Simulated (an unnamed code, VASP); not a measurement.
# Cross-check of SiTe2 between VASP and the unnamed code

Aim: how closely do two programs agree when they are given the same cell, functional and k mesh? The cell is taken from a series of runs on this material, whose earlier steps may have relaxed, scaled, displaced or heated it; both programs get it as it stands.

Main program and level: unnamed code; plane waves, with VASP 6.6.1 beside it; PBE.

## 1. The starting structure

The cell holds 3 atoms: 1 Si and 2 Te. Its edges and angles: a = 3.685 Å, b = 3.685 Å, c = 31.000 Å, α = 90.0°, β = 90.0°, γ = 120.0°. Vacuum lies along c.

Structure file:

```
Si Te
1.0
     3.68538    0.00000    0.00000
    -1.84269    3.19163    0.00000
     0.00000    0.00000   31.00000
Si Te
1 2
Cartesian
  0.0000 2.1278 10.0000
  1.8427 1.0639 11.8691
  1.8427 1.0639 8.1309
```

## 2. VASP: zone-centre phonons, PBE

Second derivatives magnify differences that forces hide, and they need a tight electronic threshold.

Lines of VASP's logs that name or quote its potential files are left out.

File INCAR:

```
SYSTEM = SiTe2
PREC = Accurate
ENCUT = 500
EDIFF = 1E-08
NELM = 120
ISMEAR = 1
SIGMA = 0.2
LREAL = .FALSE.
ALGO = Normal
GGA = PE
NBANDS = 14
LORBIT = 11
LWAVE = .FALSE.
LCHARG = .FALSE.
ISIF = 2
LDIPOL = .TRUE.
IDIPOL = 3
DIPOL = 0.5 0.5 0.323
LVHAR = .TRUE.
IBRION = 8
LASPH = .TRUE.
GGA_COMPAT = .FALSE.
NELMDL = -8
KPAR = 2
```

File POSCAR:

```
SiTe2
1.0
    3.6853824772      0.0000000000      0.0000000000
   -1.8426912386      3.1916348479      0.0000000000
    0.0000000000      0.0000000000     31.0000000000
Si Te
1 2
Direct
    0.3333333333      0.6666666667      0.3225806452
    0.6666666667      0.3333333333      0.3828757702
    0.6666666667      0.3333333333      0.2622855202
```

File KPOINTS:

```
Automatic mesh
0
Gamma
15 15 1
0 0 0
```

PAW data sets: Si and Te (PBE family, release 64).

Launch:

```bash
$ mpirun -np 2 vasp_std
```

Numbers of over 12 decimals in the logs are rounded to 6 here.

What it wrote:

```text
[banner, memory and clock lines left out]
running    2 mpi-ranks, on    1 nodes
 distrk:  each k-point on    1 cores,    2 groups
 distr:  one band on    1 cores,    1 groups

 POSCAR found type information on POSCAR SiTe
 POSCAR found :  2 types and       3 ions
 LDA part: xc-table for (Slater+PW92), standard interpolation
 POSCAR, INCAR and KPOINTS ok, starting setup
 FFT: planning ... GRIDC
 FFT: planning ... GRID_SOFT
 FFT: planning ... GRID
 WAVECAR not read
 entering main loop
       N       E                     dE             d eps       ncg     rms          rms(c)
DAV:   1     0.101034273210E+03    0.10103E+03   -0.42481E+03   756   0.731E+02
DAV:   2    -0.102476908175E+01   -0.10206E+03   -0.95262E+02  1310   0.120E+02
DAV:   3    -0.105778097774E+02   -0.95530E+01   -0.94247E+01   990   0.464E+01
DAV:   4    -0.108342209565E+02   -0.25641E+00   -0.25607E+00   992   0.959E+00
DAV:   5    -0.108446246040E+02   -0.10404E-01   -0.10403E-01  1236   0.204E+00
DAV:   6    -0.108447167169E+02   -0.92113E-04   -0.92113E-04  1090   0.174E-01
DAV:   7    -0.108447206498E+02   -0.39330E-05   -0.39330E-05  1230   0.312E-02
DAV:   8    -0.108447207330E+02   -0.83157E-07   -0.82741E-07  1102   0.341E-03    0.781E+00
DAV:   9    -0.107868245643E+02    0.57896E-01   -0.63985E-02   942   0.182E+00    0.435E+00
DAV:  10    -0.107758239738E+02    0.11001E-01   -0.44842E-02  1002   0.123E+00    0.505E-01
DAV:  11    -0.107758607115E+02   -0.36738E-04   -0.40658E-03   998   0.388E-01    0.298E-01
DAV:  12    -0.107757567622E+02    0.10395E-03   -0.37525E-04  1168   0.119E-01    0.147E-01
DAV:  13    -0.107756492782E+02    0.10748E-03   -0.22847E-04  1020   0.827E-02    0.403E-02
DAV:  14    -0.107756674927E+02   -0.18215E-04   -0.23139E-05   942   0.272E-02    0.186E-02
[...]
DAV:  21    -0.107759010929E+02   -0.46968E-05   -0.11544E-07   944   0.871E-04    0.227E-04
DAV:  22    -0.107759020143E+02   -0.92139E-06   -0.41152E-09   856   0.209E-04    0.913E-05
DAV:  23    -0.107759031194E+02   -0.11051E-05   -0.17525E-08   912   0.333E-04    0.581E-05
DAV:  24    -0.107759034103E+02   -0.29082E-06   -0.59513E-10   746   0.103E-04    0.294E-05
DAV:  25    -0.107759036766E+02   -0.26632E-06   -0.14591E-09   672   0.122E-04    0.485E-05
DAV:  26    -0.107759037074E+02   -0.30809E-07    0.50692E-10   710   0.406E-05    0.133E-05
DAV:  27    -0.107759037240E+02   -0.16618E-07    0.60246E-10   644   0.251E-05    0.103E-05
DAV:  28    -0.107759037274E+02   -0.33446E-08    0.66823E-10   660   0.138E-05
   1 F= -.10775904E+02 E0= -.10775658E+02  d E =-.737445E-03
 Linear response reoptimize wavefunctions to high precision
DAV:   1    -0.107759037280E+02   -0.63210E-09    0.67249E-10   720   0.612E-06
DAV:   2    -0.107759037280E+02    0.86402E-11    0.68055E-10   648   0.304E-06
 Linear response DOF=           4
 Linear response progress:
  Degree of freedom:   1/  4
       N       E                     dE             d eps       ncg     rms          rms(c)
RMM:   1    -0.166031923431E-01   -0.16603E-01    0.61130E-03  7399   0.735E-01
RMM:   2    -0.149491781509E-01    0.16540E-02   -0.10842E-03  5018   0.181E-01    0.643E-02
RMM:   3    -0.149353371732E-01    0.13841E-04   -0.47322E-05  4997   0.426E-02    0.368E-02
RMM:   4    -0.149335898475E-01    0.17473E-05   -0.14518E-05  5092   0.242E-02    0.453E-03
RMM:   5    -0.149255154506E-01    0.80744E-05   -0.84279E-07  5360   0.629E-03    0.176E-03
RMM:   6    -0.149204914557E-01    0.50240E-05   -0.78382E-08  5466   0.158E-03    0.545E-04
RMM:   7    -0.149206719878E-01   -0.18053E-06   -0.23961E-09  5435   0.592E-04    0.131E-04
RMM:   8    -0.149212241106E-01   -0.55212E-06    0.10367E-08  5621   0.184E-04    0.325E-05
RMM:   9    -0.149211183495E-01    0.10576E-06    0.88448E-09  5603   0.704E-05    0.134E-05
RMM:  10    -0.149210706781E-01    0.47671E-07    0.21926E-09  5804   0.219E-05    0.308E-06
RMM:  11    -0.149210758561E-01   -0.51780E-08   -0.10763E-09  5516   0.113E-05    0.795E-07
 first order change of Fermi-energy  -0.61777E-04
 force on displaced ion       1 direction 1 :  -2.111   0.000   0.000
 Linear response progress:
  Degree of freedom:   2/  4
       N       E                     dE             d eps       ncg     rms          rms(c)
RMM:   1    -0.349874581272E-01   -0.34987E-01    0.27295E-02  1822   0.920E-01
RMM:   2    -0.332859899068E-01    0.17015E-02   -0.21905E-03  1264   0.250E-01    0.230E-01
RMM:   3    -0.363030836191E-01   -0.30171E-02   -0.70669E-03  1516   0.228E-01    0.316E-01
RMM:   4    -0.287906042847E-01    0.75125E-02   -0.21149E-03  1406   0.138E-01    0.737E-02
RMM:   5    -0.288268032543E-01   -0.36199E-04   -0.32276E-04  1281   0.667E-02    0.263E-02
RMM:   6    -0.288370137596E-01   -0.10211E-04   -0.11551E-05  1307   0.158E-02    0.154E-02
RMM:   7    -0.288810551101E-01   -0.44041E-04   -0.11940E-05  1364   0.121E-02    0.345E-03
RMM:   8    -0.288782342967E-01    0.28208E-05   -0.47580E-07  1318   0.297E-03    0.171E-03
RMM:   9    -0.288940391647E-01   -0.15805E-04   -0.11380E-06  1355   0.325E-03    0.851E-04
RMM:  10    -0.289017145511E-01   -0.76754E-05   -0.55191E-07  1345   0.189E-03    0.508E-04
RMM:  11    -0.289055542617E-01   -0.38397E-05   -0.19479E-07  1364   0.150E-03    0.182E-04
RMM:  12    -0.289076531028E-01   -0.20988E-05    0.71377E-08  1435   0.108E-03    0.129E-04
RMM:  13    -0.289078205968E-01   -0.16749E-06    0.12333E-07  1421   0.505E-04    0.923E-05
RMM:  14    -0.289070803989E-01    0.74020E-06    0.19485E-09  1416   0.431E-04    0.298E-05
RMM:  15    -0.289065518962E-01    0.52850E-06    0.24410E-08  1458   0.215E-04    0.378E-05
RMM:  16    -0.289061327031E-01    0.41919E-06    0.78869E-09  1413   0.866E-05    0.167E-05
RMM:  17    -0.289058621804E-01    0.27052E-06   -0.87585E-09  1436   0.490E-05    0.462E-06
RMM:  18    -0.289058125771E-01    0.49603E-07   -0.79635E-09  1350   0.156E-05    0.253E-06
RMM:  19    -0.289058070325E-01    0.55447E-08   -0.67793E-09  1277   0.106E-05    0.108E-06
 first order change of Fermi-energy  -0.15757E-01
 force on displaced ion       1 direction 3 :  -0.000   0.000   2.344
 Linear response progress:
  Degree of freedom:   3/  4
       N       E                     dE             d eps       ncg     rms          rms(c)
RMM:   1    -0.389882479967E-01   -0.38988E-01    0.31558E-02  7444   0.984E-01
RMM:   2    -0.387501396694E-01    0.23811E-03   -0.17268E-03  5090   0.260E-01    0.489E-02
RMM:   3    -0.387884607946E-01   -0.38321E-04   -0.10370E-04  5089   0.606E-02    0.362E-02
RMM:   4    -0.388036840052E-01   -0.15223E-04   -0.11035E-05  5364   0.206E-02    0.195E-02
RMM:   5    -0.388238172485E-01   -0.20133E-04   -0.35095E-06  5207   0.118E-02    0.244E-03
RMM:   6    -0.388193447131E-01    0.44725E-05   -0.38111E-07  5592   0.310E-03    0.804E-04
RMM:   7    -0.388168594846E-01    0.24852E-05   -0.33134E-07  5517   0.854E-04    0.308E-04
RMM:   8    -0.388167279587E-01    0.13153E-06   -0.16721E-07  5632   0.283E-04    0.221E-04
RMM:   9    -0.388170040354E-01   -0.27608E-06   -0.73477E-08  5570   0.157E-04    0.472E-05
RMM:  10    -0.388172471625E-01   -0.24313E-06   -0.44618E-08  5764   0.598E-05    0.113E-05
RMM:  11    -0.388172762393E-01   -0.29077E-07    0.17241E-08  5578   0.292E-05    0.409E-06
RMM:  12    -0.388172812474E-01   -0.50081E-08    0.20701E-08  6118   0.107E-05    0.162E-06
 first order change of Fermi-energy   0.41495E-04
 force on displaced ion       2 direction 1 :  -0.672   0.007  -0.001
 Linear response progress:
  Degree of freedom:   4/  4
       N       E                     dE             d eps       ncg     rms          rms(c)
RMM:   1    -0.855870541352E-01   -0.85587E-01    0.22644E-01  2162   0.152E+00
RMM:   2    -0.830432569030E-01    0.25438E-02   -0.41746E-03  1283   0.524E-01    0.308E-01
RMM:   3    -0.907220717463E-01   -0.76788E-02   -0.16424E-02  1517   0.365E-01    0.443E-01
RMM:   4    -0.740492489457E-01    0.16673E-01   -0.43490E-03  1470   0.207E-01    0.659E-02
RMM:   5    -0.740055991612E-01    0.43650E-04   -0.28143E-04  1325   0.661E-02    0.218E-02
RMM:   6    -0.740643531702E-01   -0.58754E-04   -0.87827E-06  1327   0.167E-02    0.161E-02
RMM:   7    -0.741841144160E-01   -0.11976E-03   -0.92993E-06  1344   0.126E-02    0.314E-03
RMM:   8    -0.742025995401E-01   -0.18485E-04   -0.62259E-07  1388   0.322E-03    0.213E-03
RMM:   9    -0.742621452936E-01   -0.59546E-04   -0.16992E-06  1322   0.419E-03    0.936E-04
RMM:  10    -0.742708515874E-01   -0.87063E-05   -0.12023E-07  1363   0.110E-03    0.767E-04
RMM:  11    -0.742989426692E-01   -0.28091E-04   -0.10970E-06  1320   0.266E-03    0.343E-04
RMM:  12    -0.742999054187E-01   -0.96275E-06    0.28257E-09  1407   0.554E-04    0.277E-04
RMM:  13    -0.743027575162E-01   -0.28521E-05   -0.64935E-08  1440   0.108E-03    0.223E-04
RMM:  14    -0.743027228984E-01    0.34618E-07   -0.33013E-08  1429   0.319E-04    0.816E-05
[...]
RMM:  19    -0.742993566825E-01    0.20050E-06   -0.83382E-08  1400   0.271E-05    0.600E-06
RMM:  20    -0.742992695575E-01    0.87125E-07   -0.30613E-08  1397   0.147E-05    0.565E-06
RMM:  21    -0.742992553319E-01    0.14226E-07   -0.65356E-09  1320   0.114E-05    0.180E-06
RMM:  22    -0.742992812369E-01   -0.25905E-07   -0.79195E-09  1282   0.584E-06    0.124E-06
RMM:  23    -0.742993304216E-01   -0.49185E-07   -0.82668E-10  1244   0.500E-06    0.106E-06
RMM:  24    -0.742993569973E-01   -0.26576E-07   -0.31439E-10  1097   0.375E-06    0.911E-07
RMM:  25    -0.742993770915E-01   -0.20094E-07    0.19793E-11  1072   0.342E-06    0.295E-07
RMM:  26    -0.742993826102E-01   -0.55187E-08   -0.30091E-10   947   0.302E-06    0.262E-07
 first order change of Fermi-energy  -0.14825E-01
 force on displaced ion       2 direction 3 :  -0.000   0.000  -6.017
 Linear response finished
```

Parts of OUTCAR (step 2):

```text
ion  position               nearest neighbor table
   1  0.333  0.667  0.323-   3 2.83   2 2.83   3 2.83   2 2.83   3 2.83   2 2.83
   2  0.667  0.333  0.383-   1 2.83   1 2.83   1 2.83
   3  0.667  0.333  0.262-   1 2.83   1 2.83   1 2.83

  LATTYP: Found a hexagonal cell.
 ALAT       =     3.6853824772
 C/A-ratio  =     8.4116099731

 Subroutine GETGRP returns: Found 12 space group operations
 (whereof  6 operations were pure point group operations)

The static configuration has the point symmetry C_3v.
 The point group associated with its full space group is D_3h.

 Found     27 irreducible k-points:

   k-points           NKPTS =     27   k-points in BZ     NKDIM =     27   number of bands    NBANDS=     14

   dimension x,y,z NGX =    28 NGY =   28 NGZ =  240
   dimension x,y,z NGXF=    56 NGYF=   56 NGZF=  480

   ENCUT  =  500.0 eV  36.75 Ry    6.06 a.u.   6.72  6.72 56.52*2*pi/ulx,y,z

   NELECT =      16.0000    total number of electrons

 k-points in reciprocal lattice and weights: Automatic mesh
   0.00000000  0.00000000  0.00000000       0.004
   0.06666667 -0.00000000  0.00000000       0.027
   0.13333333 -0.00000000  0.00000000       0.027
   0.20000000 -0.00000000  0.00000000       0.027
   0.26666667 -0.00000000  0.00000000       0.027
   0.33333333  0.00000000  0.00000000       0.027
   0.40000000 -0.00000000  0.00000000       0.027
   0.46666667 -0.00000000  0.00000000       0.027
   0.06666667  0.06666667  0.00000000       0.027
[...]
0.33333333  0.26666667  0.00000000       0.053
   0.33333333  0.33333333  0.00000000       0.009

 dipolmoment           0.000000      0.000000     -0.000000 electrons x Angstroem

 average (electrostatic) potential at core
       1 -92.4305       2 -96.8691       3 -96.8691

  Total       -1.4604034     -1.4604034      0.0151435      0.0000000     -0.0000000      0.0000000
  in kB       -6.4169102     -6.4169102      0.0665395      0.0000000     -0.0000000      0.0000000
  external PRESSURE =      -4.2557603 kB  Pullay stress =       0.0000000 kB

  energy-cutoff  :      500.00
  volume of cell :      364.63
      direct lattice vectors                 reciprocal lattice vectors
     3.685382477  0.000000000  0.000000000     0.271342257  0.156659525  0.000000000
    -1.842691239  3.191634848  0.000000000     0.000000000  0.313319050  0.000000000
     0.000000000  0.000000000 31.000000000     0.000000000  0.000000000  0.032258065

 POSITION                                       TOTAL-FORCE (eV/Angst)
 -----------------------------------------------------------------------------------
     -0.00000      2.12776     10.00000        -0.000000      0.000000      0.000000
      1.84269      1.06388     11.86915         0.000000     -0.000000      0.005224
      1.84269      1.06388      8.13085         0.000000     -0.000000     -0.005224
 -----------------------------------------------------------------------------------
    total drift:                                0.000000     -0.000000     -0.000002

 Eigenvectors and eigenvalues of the dynamical matrix
 ----------------------------------------------------

   1 f  =    4.515166 THz    28.369625 2PiTHz  150.609729 cm-1    18.673218 meV
             X         Y         Z           dx          dy          dz
     -0.000000  2.127757 10.000000     0.949206    0.000000    0.000000
      1.842691  1.063878 11.869149    -0.222495   -0.000000    0.000000
      1.842691  1.063878  8.130851    -0.222495   -0.000000   -0.000000

   2 f  =    4.515166 THz    28.369625 2PiTHz  150.609729 cm-1    18.673218 meV
             X         Y         Z           dx          dy          dz
     -0.000000  2.127757 10.000000    -0.000000    0.949206   -0.000000
      1.842691  1.063878 11.869149     0.000000   -0.222495    0.000000
      1.842691  1.063878  8.130851     0.000000   -0.222495    0.000000

   3 f  =    4.368497 THz    27.448075 2PiTHz  145.717369 cm-1    18.066643 meV
             X         Y         Z           dx          dy          dz
     -0.000000  2.127757 10.000000     0.000000   -0.000000   -0.372026
      1.842691  1.063878 11.869149     0.000000    0.000000    0.656352
      1.842691  1.063878  8.130851     0.000000   -0.000000    0.656352

   4 f  =    3.210730 THz    20.173610 2PiTHz  107.098415 cm-1    13.278505 meV
             X         Y         Z           dx          dy          dz
     -0.000000  2.127757 10.000000     0.000000   -0.000000    0.000000
      1.842691  1.063878 11.869149     0.000000    0.000000    0.707107
      1.842691  1.063878  8.130851     0.000000   -0.000000   -0.707107

   5 f  =    0.744431 THz     4.677397 2PiTHz   24.831541 cm-1     3.078717 meV
             X         Y         Z           dx          dy          dz
     -0.000000  2.127757 10.000000     0.000000    0.000000    0.000000
      1.842691  1.063878 11.869149    -0.707107   -0.000039    0.000000
      1.842691  1.063878  8.130851     0.707107    0.000039    0.000000

   6 f  =    0.744431 THz     4.677397 2PiTHz   24.831541 cm-1     3.078717 meV
             X         Y         Z           dx          dy          dz
     -0.000000  2.127757 10.000000     0.000000    0.000000    0.000000
      1.842691  1.063878 11.869149     0.000039   -0.707107    0.000000
      1.842691  1.063878  8.130851    -0.000039    0.707107   -0.000000

   7 f/i=    0.000997 THz     0.006265 2PiTHz    0.033262 cm-1     0.004124 meV
             X         Y         Z           dx          dy          dz
     -0.000000  2.127757 10.000000    -0.085029    0.302950    0.000000
      1.842691  1.063878 11.869149    -0.181375    0.646219    0.000000
      1.842691  1.063878  8.130851    -0.181375    0.646219   -0.000000

   8 f/i=    0.000997 THz     0.006265 2PiTHz    0.033262 cm-1     0.004124 meV
             X         Y         Z           dx          dy          dz
     -0.000000  2.127757 10.000000    -0.302950   -0.085029   -0.000000
      1.842691  1.063878 11.869149    -0.646219   -0.181375   -0.000000
      1.842691  1.063878  8.130851    -0.646219   -0.181375    0.000000

   9 f/i=    5.170643 THz    32.488108 2PiTHz  172.474085 cm-1    21.384052 meV
             X         Y         Z           dx          dy          dz
     -0.000000  2.127757 10.000000    -0.000000   -0.000000   -0.928222
      1.842691  1.063878 11.869149    -0.000000    0.000000   -0.263062
      1.842691  1.063878  8.130851     0.000000   -0.000000   -0.263062

 ELASTIC MODULI CONTR FROM IONIC RELAXATION (kBar)
 Direction    XX          YY          ZZ          XY          YZ          ZX
 --------------------------------------------------------------------------------
 XX         -45.3896    -32.3460    -80.7660      0.0000     -0.0000      0.0000
 YY         -32.3460    -45.3896    -80.7660      0.0000      0.0000      0.0000
 ZZ         -80.7660    -80.7660   -167.8291      0.0000      0.0000      0.0000
 XY           0.0000      0.0000      0.0000     -6.5218     -0.0000     -0.0000
 YZ          -0.0000      0.0000      0.0000     -0.0000    -59.9396     -0.0000
 ZX           0.0000      0.0000      0.0000     -0.0000     -0.0000    -74.0209
 --------------------------------------------------------------------------------

 vacuum level on the upper side and lower side of the slab         2.556         2.556
```

Energies printed during the response cycles are not total energies of the cell.

## Rerun: the dipole correction in a response run

The input of VASP's phonon run in step 2 combines linear response (IBRION = 8) with the dipole correction (LDIPOL). VASP doesn't warn of that, but in this version the combination can spoil the modes that move atoms along the normal. The modes show it: a free slab can be moved in any direction at no cost, so three of them must be zero, yet only two lie within 10 cm⁻¹ of zero.

The rerun leaves the dipole correction out. Changes to INCAR:

```diff
-LDIPOL = .TRUE.
-IDIPOL = 3
-DIPOL = 0.5 0.5 0.323
-LVHAR = .TRUE.
-KPAR = 2
+KPAR = 8
```

KPAR shares the k points among the ranks. The runs side by side:

| run | LDIPOL |
| --- | --- |
| first run | on |
| rerun | off |
| finite displacements | on |

The modes in cm⁻¹, with imaginary ones negative and each column sorted, so that a row need not be the same vibration throughout:

| no. | first run | rerun | finite displacements |
| --- | --- | --- | --- |
| 1 | -172.5 | 0.0 | -0.1 |
| 2 | 0.0 | 0.0 | 0.0 |
| 3 | 0.0 | 0.0 | 0.0 |
| 4 | 24.8 | 24.8 | 22.4 |
| 5 | 24.8 | 24.8 | 22.4 |
| 6 | 107.1 | 107.1 | 107.1 |
| 7 | 145.7 | 129.5 | 129.8 |
| 8 | 150.6 | 150.6 | 150.6 |
| 9 | 150.6 | 150.6 | 150.6 |

Finite displacements (IBRION = 6) are an independent check, and do work with the dipole correction. Row by row, the rerun and that check differ by at most 2.5 cm⁻¹. Differences are taken before rounding. The first run was on 2 MPI ranks of Intel Xeon Platinum 8259CL at 2.50GHz (Skylake/Cascade Lake), shared host. The new runs used another build of VASP 6.6.1, on 8 MPI ranks of AMD EPYC (Zen 3) in a virtual machine, shared host.

Row by row, the first run and the rerun differ most at no. 1 (-172.5 against 0.0 cm⁻¹) and no. 7 (145.7 against 129.5 cm⁻¹). The new values replace the first ones. The other numbers above are still those of the first settings.

(Part 1 of 2 ends here.)

[Lines on the potential files, build, host, timing and source positions are cut from VASP's logs without a mark.]

[Logs are printed without paths, hosts, clocks, repeated set-up lines and the standing remarks that a program may print on its own settings, such as how far it seeks lower states.]

[Hosts, paths, dates, database ids (printed as entryN), source tags and the programs' standing remarks are cut or masked in the printed files.]

[VASP runs that did not converge can be left out without a line of their own.]
